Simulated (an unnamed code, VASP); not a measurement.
# GaP: VASP beside the unnamed code, part 2 of 2

One calculation is typed for both programs; each brings its own data sets. How far apart do they land? The cell is taken from a series of runs on this material, whose earlier steps may have relaxed, scaled, displaced or heated it; both programs get it as it stands.

VASP 6.6.1 and the unnamed code.

So far: Set-up; the unnamed code: zone-centre phonons, LDA.

**3. VASP: zone-centre phonons, LDA**

Level of this step: LDA; plane waves and PAW (Ga_d, P) (VASP).

The same cell, functional (in two slightly different forms) and mesh now go to VASP, with its own data sets.

Lines of VASP's logs that name or quote its potential files are left out.

INCAR

```
SYSTEM = GaP
PREC = Accurate
ENCUT = 500
EDIFF = 1E-08
NELM = 120
ISMEAR = 0
SIGMA = 0.01
LREAL = .FALSE.
ALGO = Normal
GGA = PW92
NBANDS = 15
LORBIT = 11
LWAVE = .FALSE.
LCHARG = .FALSE.
ISIF = 2
IBRION = 8
LEPSILON = .TRUE.
LASPH = .TRUE.
GGA_COMPAT = .FALSE.
EFERMI = MIDGAP
KPAR = 2
```

POSCAR

```
GaP
1.0
   -2.6956582811      0.0000000000      2.6956582811
    0.0000000000      2.6956582811      2.6956582811
   -2.6956582811      2.6956582811      0.0000000000
Ga P
1 1
Direct
    0.0000000000      0.0000000000      0.0000000000
    0.2500000000      0.2500000000      0.2500000000
```

KPOINTS

```
Automatic mesh
0
Gamma
8 8 8
0 0 0
```

PAW data sets: Ga_d and P (LDA family, release 64).

Started as:

```sh
> mpirun -np 2 vasp_std
```

Output:

```text
[banner, memory and clock lines left out]
running    2 mpi-ranks, on    1 nodes
 distrk:  each k-point on    1 cores,    2 groups
 distr:  one band on    1 cores,    1 groups

 POSCAR found type information on POSCAR GaP
 POSCAR found :  2 types and       2 ions
|                                                                             |
|               ----> ADVICE to this user running VASP <----                  |
|                                                                             |
|     You enforced a specific xc type in the INCAR file but a different       |
|     [... a line on the potential file left out ...]
|     I HOPE YOU KNOW WHAT YOU ARE DOING!                                     |
|                                                                             |

 LDA part: xc-table for (Slater(with rela. corr.)+PW92), standard interpolation
 POSCAR, INCAR and KPOINTS ok, starting setup
 FFT: planning ... GRIDC
 FFT: planning ... GRID_SOFT
 FFT: planning ... GRID
 WAVECAR not read
 entering main loop
       N       E                     dE             d eps       ncg     rms          rms(c)
DAV:   1     0.798836037384E+02    0.79884E+02   -0.89985E+03   878   0.168E+03
DAV:   2    -0.454143550668E+01   -0.84425E+02   -0.80749E+02  1024   0.323E+02
DAV:   3    -0.106748114858E+02   -0.61334E+01   -0.61145E+01  1073   0.692E+01
DAV:   4    -0.107795852668E+02   -0.10477E+00   -0.10476E+00  1113   0.975E+00
DAV:   5    -0.107813702352E+02   -0.17850E-02   -0.17848E-02  1150   0.108E+00    0.448E+00
DAV:   6    -0.105018683794E+02    0.27950E+00   -0.38959E-01  1340   0.113E+01    0.289E+00
DAV:   7    -0.104510235218E+02    0.50845E-01   -0.93862E-02  1132   0.224E+00    0.107E+00
DAV:   8    -0.104463791246E+02    0.46444E-02   -0.12361E-02  1060   0.129E+00    0.212E-01
DAV:   9    -0.104463406000E+02    0.38525E-04   -0.10439E-03  1314   0.419E-01    0.615E-02
DAV:  10    -0.104463379081E+02    0.26919E-05   -0.52821E-05  1304   0.919E-02    0.244E-02
DAV:  11    -0.104463440344E+02   -0.61263E-05   -0.90089E-06  1109   0.443E-02    0.766E-03
DAV:  12    -0.104463438368E+02    0.19762E-06   -0.49833E-07  1088   0.780E-03    0.508E-03
DAV:  13    -0.104463438125E+02    0.24274E-07   -0.20466E-07  1179   0.473E-03    0.906E-04
DAV:  14    -0.104463438117E+02    0.87857E-09   -0.97561E-09   739   0.124E-03
   1 F= -.10446344E+02 E0= -.10446344E+02  d E =0.000000E+00
 Linear response reoptimize wavefunctions to high precision
DAV:   1    -0.104463438117E+02   -0.50022E-10   -0.20430E-09   955   0.432E-04
DAV:   2    -0.104463438117E+02    0.15461E-10   -0.23066E-10   589   0.140E-04
 Linear response G [H, r] |phi>, progress :
  Direction:   1
       N       E                     dE             d eps       ncg     rms
RMM:   1    -0.399612561376E+02   -0.39961E+02    0.13987E+02  1022   0.239E+02
RMM:   2    -0.503414989118E+02   -0.10380E+02   -0.56970E+00  1786   0.346E+01
RMM:   3    -0.528122143511E+02   -0.24707E+01   -0.24287E+00  1752   0.857E+00
[... 12 lines left out ...]
RMM:  16    -0.528020838959E+02    0.24973E-06   -0.11154E-05   929   0.167E-03
RMM:  17    -0.528020840002E+02   -0.10429E-06   -0.14978E-05   901   0.161E-03
RMM:  18    -0.528020841478E+02   -0.14762E-06   -0.93830E-06   876   0.166E-03
 Linear response G [H, r] |phi>, progress :
  Direction:   2
       N       E                     dE             d eps       ncg     rms
RMM:   1    -0.408787602067E+02   -0.40879E+02    0.16764E+02  1011   0.240E+02
RMM:   2    -0.495097270866E+02   -0.86310E+01   -0.12118E+01  1799   0.354E+01
RMM:   3    -0.514438759297E+02   -0.19341E+01   -0.26307E+00  1789   0.868E+00
RMM:   4    -0.514143995532E+02    0.29476E-01    0.20352E-02  1862   0.238E+00
RMM:   5    -0.514350869441E+02   -0.20687E-01   -0.41873E-02  1861   0.621E-01
RMM:   6    -0.514315133584E+02    0.35736E-02    0.42786E-03  1880   0.203E-01
[...]
Linear response to external field (no local field effect), progress :
  Direction:   2
       N       E                     dE             d eps       ncg     rms          rms(c)
RMM:   1    -0.138723878844E+00   -0.13872E+00    0.66854E+00   958   0.942E+00
RMM:   2    -0.148394878663E+01   -0.13452E+01   -0.76414E-02  1714   0.187E+00
RMM:   3    -0.148785465081E+01   -0.39059E-02   -0.24165E-02  1854   0.584E-01
RMM:   4    -0.148815584735E+01   -0.30120E-03   -0.72718E-04  1854   0.143E-01
[...]
RMM:  12    -0.119294898038E+01    0.10455E-05    0.12844E-07  4551   0.249E-04    0.285E-05
RMM:  13    -0.119294864277E+01    0.33761E-06    0.22294E-08  2684   0.113E-04    0.743E-06
 change of polarisation eV/A/(eV/A) component  1 :     2.264    -0.763    -0.343
 dielectric tensor                  component  1 :    11.459    -3.526    -1.584
 Linear response to external field, progress :
  Direction:   2
       N       E                     dE             d eps       ncg     rms          rms(c)
RMM:   1    -0.135735788695E+00   -0.13574E+00    0.52029E+00  3133   0.844E+00
RMM:   2    -0.120626491657E+01   -0.10705E+01   -0.72763E-02  5649   0.176E+00    0.148E+00
RMM:   3    -0.116143732964E+01    0.44828E-01   -0.29762E-02  5731   0.101E+00    0.855E-01
RMM:   4    -0.118257066867E+01   -0.21133E-01   -0.25739E-02  5786   0.933E-01    0.158E-01
RMM:   5    -0.118962072941E+01   -0.70501E-02   -0.15382E-03  5934   0.268E-01    0.360E-02
RMM:   6    -0.119276484492E+01   -0.31441E-02   -0.14202E-04  5925   0.870E-02    0.274E-02
RMM:   7    -0.119281854724E+01   -0.53702E-04   -0.10596E-05  5868   0.318E-02    0.270E-03
RMM:   8    -0.119298047980E+01   -0.16193E-03    0.25978E-06  6047   0.105E-02    0.800E-04
RMM:   9    -0.119295498496E+01    0.25495E-04    0.21307E-06  6065   0.409E-03    0.304E-04
RMM:  10    -0.119295390795E+01    0.10770E-05    0.95853E-07  5999   0.153E-03    0.115E-04
RMM:  11    -0.119295036003E+01    0.35479E-05    0.13906E-07  5800   0.667E-04    0.782E-05
RMM:  12    -0.119294933325E+01    0.10268E-05    0.95212E-08  4504   0.250E-04    0.293E-05
RMM:  13    -0.119294896921E+01    0.36404E-06    0.65722E-08  2710   0.114E-04    0.750E-06
 change of polarisation eV/A/(eV/A) component  2 :    -0.784     2.264     0.364
 dielectric tensor                  component  2 :    -3.622    11.459     1.682
 Linear response to external field, progress :
  Direction:   3
       N       E                     dE             d eps       ncg     rms          rms(c)
RMM:   1    -0.137550030699E+00   -0.13755E+00    0.51847E+00  3134   0.844E+00
RMM:   2    -0.120629054082E+01   -0.10687E+01   -0.72738E-02  5646   0.176E+00    0.148E+00
RMM:   3    -0.116145232809E+01    0.44838E-01   -0.29740E-02  5732   0.101E+00    0.855E-01
RMM:   4    -0.118256752717E+01   -0.21115E-01   -0.25584E-02  5782   0.932E-01    0.158E-01
RMM:   5    -0.118962577671E+01   -0.70582E-02   -0.15848E-03  5928   0.268E-01    0.360E-02
RMM:   6    -0.119276339033E+01   -0.31376E-02   -0.12893E-04  5926   0.870E-02    0.274E-02
RMM:   7    -0.119281857531E+01   -0.55185E-04   -0.13573E-05  5861   0.317E-02    0.269E-03
RMM:   8    -0.119297988517E+01   -0.16131E-03    0.41029E-06  6053   0.105E-02    0.797E-04
RMM:   9    -0.119295466695E+01    0.25218E-04    0.14224E-06  6076   0.409E-03    0.303E-04
RMM:  10    -0.119295357342E+01    0.10935E-05    0.79459E-07  5997   0.153E-03    0.115E-04
RMM:  11    -0.119295005419E+01    0.35192E-05    0.12956E-07  5790   0.667E-04    0.782E-05
RMM:  12    -0.119294903478E+01    0.10194E-05    0.12099E-07  4525   0.250E-04    0.298E-05
RMM:  13    -0.119294866882E+01    0.36596E-06    0.48497E-08  2704   0.114E-04    0.771E-06
 change of polarisation eV/A/(eV/A) component  3 :    -0.538     0.611     2.264
 dielectric tensor                  component  3 :    -2.484     2.820    11.459
 Linear response DOF=           2
 Linear response progress:
  Degree of freedom:   1/  2
       N       E                     dE             d eps       ncg     rms          rms(c)
RMM:   1    -0.167082369072E+00   -0.16708E+00    0.11949E-01  3591   0.867E+00
RMM:   2    -0.165150449286E+00    0.19319E-02   -0.26326E-02  5444   0.140E+00    0.570E-02
RMM:   3    -0.165410925403E+00   -0.26048E-03   -0.32306E-03  5710   0.400E-01    0.429E-02
[... 4 lines left out ...]
RMM:   8    -0.165277441350E+00   -0.57691E-06    0.11298E-05  5980   0.222E-03    0.720E-05
RMM:   9    -0.165277511497E+00   -0.70147E-07    0.73801E-06  6045   0.956E-04    0.352E-05
RMM:  10    -0.165277843454E+00   -0.33196E-06    0.19263E-06  6031   0.432E-04    0.690E-06
RMM:  11    -0.165278053443E+00   -0.20999E-06    0.83289E-07  6080   0.206E-04    0.468E-06
RMM:  12    -0.165277995181E+00    0.58263E-07    0.10905E-06  6147   0.975E-05    0.184E-06
RMM:  13    -0.165278070156E+00   -0.74975E-07    0.59446E-07  6026   0.486E-05    0.172E-06
RMM:  14    -0.165278084248E+00   -0.14092E-07    0.33888E-07  5876   0.267E-05    0.585E-07
RMM:  15    -0.165278103836E+00   -0.19588E-07    0.12394E-07  5045   0.165E-05    0.935E-08
 first order change of Fermi-energy   0.10480E+01
 force on displaced ion       1 direction 1 : -10.495   0.000   0.000
 Born effective charge ion    1 direction 1 :   2.051   0.000   0.000
 Linear response progress:
  Degree of freedom:   2/  2
       N       E                     dE             d eps       ncg     rms          rms(c)
RMM:   1    -0.507078298998E-01   -0.50708E-01    0.68545E-03  6478   0.183E+00
RMM:   2    -0.473701490031E-01    0.33377E-02   -0.55473E-03  5185   0.529E-01    0.122E-01
RMM:   3    -0.474302358543E-01   -0.60087E-04   -0.44408E-04  5681   0.172E-01    0.598E-02
RMM:   4    -0.476981144968E-01   -0.26788E-03   -0.23932E-05  5593   0.650E-02    0.114E-02
RMM:   5    -0.477157736141E-01   -0.17659E-04    0.55965E-06  5966   0.220E-02    0.689E-03
RMM:   6    -0.477007861273E-01    0.14987E-04   -0.65841E-07  5625   0.787E-03    0.404E-03
RMM:   7    -0.477011154984E-01   -0.32937E-06   -0.10151E-06  5895   0.294E-03    0.587E-04
RMM:   8    -0.476988323854E-01    0.22831E-05   -0.15137E-07  5749   0.956E-04    0.134E-04
RMM:   9    -0.476985110227E-01    0.32136E-06   -0.10989E-08  5945   0.301E-04    0.166E-05
RMM:  10    -0.476985517151E-01   -0.40692E-07    0.16299E-09  5801   0.104E-04    0.415E-06
RMM:  11    -0.476985500738E-01    0.16414E-08   -0.39825E-09  5942   0.407E-05    0.491E-06
 first order change of Fermi-energy  -0.10486E+01
 force on displaced ion       2 direction 1 : -10.493   0.000   0.000
 Born effective charge ion    2 direction 1 :  -2.191   0.000   0.000
 Born effective charges drift removed
 Linear response finished
```

Parts of OUTCAR (step 3):

```text
ion  position               nearest neighbor table
   1  0.000  0.000  0.000-   2 2.33   2 2.33   2 2.33   2 2.33
   2  0.250  0.250  0.250-   1 2.33   1 2.33   1 2.33   1 2.33

  LATTYP: Found a face centered cubic cell.
 ALAT       =     5.3913165622

 Subroutine GETGRP returns: Found 24 space group operations
 (whereof 24 operations were pure point group operations)

The static configuration has the point symmetry T_d .

 Found     29 irreducible k-points:

   k-points           NKPTS =     29   k-points in BZ     NKDIM =     29   number of bands    NBANDS=     15

   dimension x,y,z NGX =    28 NGY =   28 NGZ =   28
   dimension x,y,z NGXF=    56 NGYF=   56 NGZF=   56

   ENCUT  =  500.0 eV  36.75 Ry    6.06 a.u.   6.95  6.95  6.95*2*pi/ulx,y,z

   NELECT =      18.0000    total number of electrons

 k-points in reciprocal lattice and weights: Automatic mesh
   0.00000000  0.00000000  0.00000000       0.002
   0.12500000  0.00000000  0.00000000       0.016
   0.25000000  0.00000000  0.00000000       0.016
   0.37500000  0.00000000  0.00000000       0.016
   0.50000000  0.00000000  0.00000000       0.008
   0.12500000  0.12500000  0.00000000       0.012
   0.25000000  0.12500000  0.00000000       0.047
   0.37500000  0.12500000  0.00000000       0.047
   0.50000000  0.12500000  0.00000000       0.047
[...]
-0.37500000  0.50000000  0.12500000       0.023
  -0.25000000  0.50000000  0.25000000       0.012

 average (electrostatic) potential at core
       1 -66.2729       2 -84.3132

  Total        0.0119396      0.0119396      0.0119396     -0.0000000      0.0000000     -0.0000000
  in kB        0.4882860      0.4882860      0.4882860     -0.0000000      0.0000000     -0.0000000
  external PRESSURE =       0.4882860 kB  Pullay stress =       0.0000000 kB

  energy-cutoff  :      500.00
  volume of cell :       39.18
      direct lattice vectors                 reciprocal lattice vectors
    -2.695658281  0.000000000  2.695658281    -0.185483451 -0.185483451  0.185483451
     0.000000000  2.695658281  2.695658281     0.185483451  0.185483451  0.185483451
    -2.695658281  2.695658281  0.000000000    -0.185483451  0.185483451 -0.185483451

 POSITION                                       TOTAL-FORCE (eV/Angst)
 -----------------------------------------------------------------------------------
      0.00000      0.00000      0.00000        -0.000000      0.000000      0.000000
     -1.34783      1.34783      1.34783         0.000000     -0.000000     -0.000000
 -----------------------------------------------------------------------------------
    total drift:                               -0.000000      0.000000      0.000000

 MACROSCOPIC STATIC DIELECTRIC TENSOR (including local field effects in DFT)
 ------------------------------------------------------
          11.459374    -0.000000    -0.000000
          -0.000000    11.459374    -0.000000
          -0.000000    -0.000000    11.459374
 ------------------------------------------------------

 PIEZOELECTRIC TENSOR (including local field effects)  for field in x, y, z        (C/m^2)
          XX          YY          ZZ          XY          YZ          ZX
  --------------------------------------------------------------------------------
  x     0.00000     0.00000     0.00000     0.00000     0.78835     0.00000
  y     0.00000     0.00000     0.00000     0.00000     0.00000     0.78835
  z     0.00000     0.00000     0.00000     0.78835     0.00000     0.00000

 BORN EFFECTIVE CHARGES (including local field effects) (in |e|, cummulative output)
 ---------------------------------------------------------------------------------
 ion    1
    1     2.11817     0.00000    -0.00000
    2    -0.00000     2.11817     0.00000
    3    -0.00000    -0.00000     2.11817
 ion    2
    1    -2.11817    -0.00000     0.00000
    2     0.00000    -2.11817    -0.00000
    3     0.00000     0.00000    -2.11817

 Eigenvectors and eigenvalues of the dynamical matrix
 ----------------------------------------------------

   1 f  =   10.935346 THz    68.708806 2PiTHz  364.763884 cm-1    45.224937 meV
             X         Y         Z           dx          dy          dz
      0.000000  0.000000  0.000000     0.000000   -0.554641    0.000000
     -1.347829  1.347829  1.347829     0.000000    0.832090    0.000000

   2 f  =   10.935346 THz    68.708806 2PiTHz  364.763884 cm-1    45.224937 meV
             X         Y         Z           dx          dy          dz
      0.000000  0.000000  0.000000     0.000000    0.000000   -0.554641
     -1.347829  1.347829  1.347829     0.000000   -0.000000    0.832090

   3 f  =   10.935346 THz    68.708806 2PiTHz  364.763884 cm-1    45.224937 meV
             X         Y         Z           dx          dy          dz
      0.000000  0.000000  0.000000     0.554641    0.000000    0.000000
     -1.347829  1.347829  1.347829    -0.832090    0.000000    0.000000

   4 f/i=    0.000359 THz     0.002256 2PiTHz    0.011976 cm-1     0.001485 meV
             X         Y         Z           dx          dy          dz
      0.000000  0.000000  0.000000     0.769017    0.317719    0.006400
     -1.347829  1.347829  1.347829     0.512599    0.211780    0.004266

   5 f/i=    0.000359 THz     0.002256 2PiTHz    0.011976 cm-1     0.001485 meV
             X         Y         Z           dx          dy          dz
      0.000000  0.000000  0.000000     0.210723   -0.522377    0.612447
     -1.347829  1.347829  1.347829     0.140460   -0.348197    0.408235

   6 f/i=    0.000359 THz     0.002256 2PiTHz    0.011976 cm-1     0.001485 meV
             X         Y         Z           dx          dy          dz
      0.000000  0.000000  0.000000    -0.237870    0.564403    0.563241
     -1.347829  1.347829  1.347829    -0.158555    0.376210    0.375436

 MACROSCOPIC STATIC DIELECTRIC TENSOR IONIC CONTRIBUTION
 ------------------------------------------------------
           1.974828    -0.000000    -0.000000
          -0.000000     1.974828    -0.000000
          -0.000000    -0.000000     1.974828
 ------------------------------------------------------

 ELASTIC MODULI CONTR FROM IONIC RELAXATION (kBar)
 Direction    XX          YY          ZZ          XY          YZ          ZX
 --------------------------------------------------------------------------------
 XX          -0.0000      0.0000     -0.0000      0.0000      0.0000      0.0000
 YY           0.0000     -0.0000      0.0000      0.0000      0.0000     -0.0000
 ZZ          -0.0000      0.0000     -0.0000     -0.0000      0.0000      0.0000
 XY           0.0000      0.0000     -0.0000   -230.5443      0.0000      0.0000
 YZ           0.0000      0.0000      0.0000      0.0000   -230.5443      0.0000
 ZX           0.0000     -0.0000      0.0000      0.0000      0.0000   -230.5443
 --------------------------------------------------------------------------------

 PIEZOELECTRIC TENSOR IONIC CONTR  for field in x, y, z        (C/m^2)
          XX          YY          ZZ          XY          YZ          ZX
  --------------------------------------------------------------------------------
  x     0.00000     0.00000     0.00000     0.00000    -0.63491    -0.00000
  y     0.00000    -0.00000     0.00000    -0.00000     0.00000    -0.63491
  z     0.00000     0.00000    -0.00000    -0.63491     0.00000     0.00000
```

The dielectric response converges more slowly with the mesh than energies do, so tensor and charges may still move on a finer one.

**4. Side by side**

Known differences besides the potentials themselves: fixed occupations in the unnamed code, narrow Gaussian smearing in VASP; VASP's run holds the zone centre alone; VASP's response is taken on the typed mesh, the unnamed code refines its own for the field response alone; the cutoff is 1088.46 eV in the unnamed code and 500 eV in VASP; VASP's log shows a relativistic correction to its local exchange, the unnamed code's none. Total energies have different zeros and are not compared.

Both answers:

```csv
quantity,unnamed code,VASP,difference
ε∞ xx,10.69,11.46,-6.70 %
ε∞ yy,10.69,11.46,-6.70 %
ε∞ zz,10.69,11.46,-6.70 %
Born charge of Ga1 (mean of the diagonal) (e),2.05,2.12,-0.07
Born charge of P2 (mean of the diagonal) (e),-2.05,-2.12,+0.07
optical mode 1 to 3 (cm⁻¹),364.3,364.8,-0.13 %
```

Modes are paired by rising frequency, not by their patterns, so a pair may set unlike modes beside each other; they are those without the splitting of longitudinal modes.

**5. Outcome**

| Item | Value |
| --- | --- |
| difference in ε∞ xx (zone-centre phonons, LDA) | -6.7 % |

The difference in ε∞ xx is -6.7 % (zone-centre phonons, LDA), beyond the 5 % picked in this series as the mark of a large difference. What causes the difference of the zone-centre phonons, LDA pair stays open here. Such differences can come from data sets, numerical settings and the points named under the comparisons, not from the functional's error against experiment.

**Correction: too coarse a k mesh for the dielectric tensor**

The dielectric tensor of VASP's phonon run in step 3 comes from a 8×8×8 mesh. It converges far more slowly with the k mesh than the energy does, because the transitions with the least energy weigh most and often lie in a small part of the zone. VASP doesn't warn of that, so only denser meshes can show it.

The rerun has a denser mesh (without the modes, to save time). Changes to INCAR:

```diff
-IBRION = 8
-KPAR = 2
+KPAR = 8
```

KPOINTS:

```
Automatic mesh
0
Gamma
16 16 16
0 0 0
```

KPAR shares the k points among the ranks. The runs side by side:

| run | k mesh | ε∞ xx | Born charge xx of the first Ga (e) | Born charge xx of the first P (e) |
| --- | --- | --- | --- | --- |
| first run | 8×8×8 | 11.459 | 2.118 | -2.118 |
| the same again | 8×8×8 | 11.459 | 2.118 | -2.118 |
| test | 12×12×12 | 10.679 | 2.066 | -2.066 |
| rerun | 16×16×16 | 10.582 | 2.062 | -2.062 |

The last step of the series changes these results by at most 0.097 in ε∞ and 0.005 e, which is about how well the rerun is converged in this setting. The first run was on 2 MPI ranks of Intel Xeon at 2.80GHz (Skylake/Cascade Lake), shared host. The new runs used another build of VASP 6.6.1, on 8 MPI ranks of AMD EPYC (Zen 5) in a virtual machine, shared host.

ε∞ xx goes from 11.459 to 10.582 (-7.7 %), the Born charge xx of the first Ga goes from 2.118 to 2.062 e (-2.7 %) and the Born charge xx of the first P goes from -2.118 to -2.062 e (-2.7 %). The new values replace the first ones. The other numbers above are still those of the first settings.

Beside the unnamed code, whose run is unchanged and keeps its own mesh (differences are the unnamed code less VASP):

| quantity | unnamed code | VASP, first | VASP, rerun | difference, first | difference, rerun |
| --- | --- | --- | --- | --- | --- |
| ε∞ xx | 10.691 | 11.459 | 10.582 | -0.768 | +0.109 |
| mean Born charge of the first Ga (e) | 2.051 | 2.118 | 2.062 | -0.068 | -0.011 |
| mean Born charge of the first P (e) | -2.051 | -2.118 | -2.062 | +0.068 | +0.011 |

The rerun lies closer to the unnamed code in every row, so VASP's set-up was at least part of the first difference there.

[Lines on the potential files, build, host, timing and source positions are cut from VASP's logs without a mark.]

[Logs are printed without paths, hosts, clocks, repeated set-up lines and the standing remarks that a program may print on its own settings, such as how far it seeks lower states.]

[Hosts, paths, dates, database ids (printed as entryN), source tags and the programs' standing remarks are cut or masked in the printed files.]

[VASP runs that did not converge can be left out without a line of their own.]
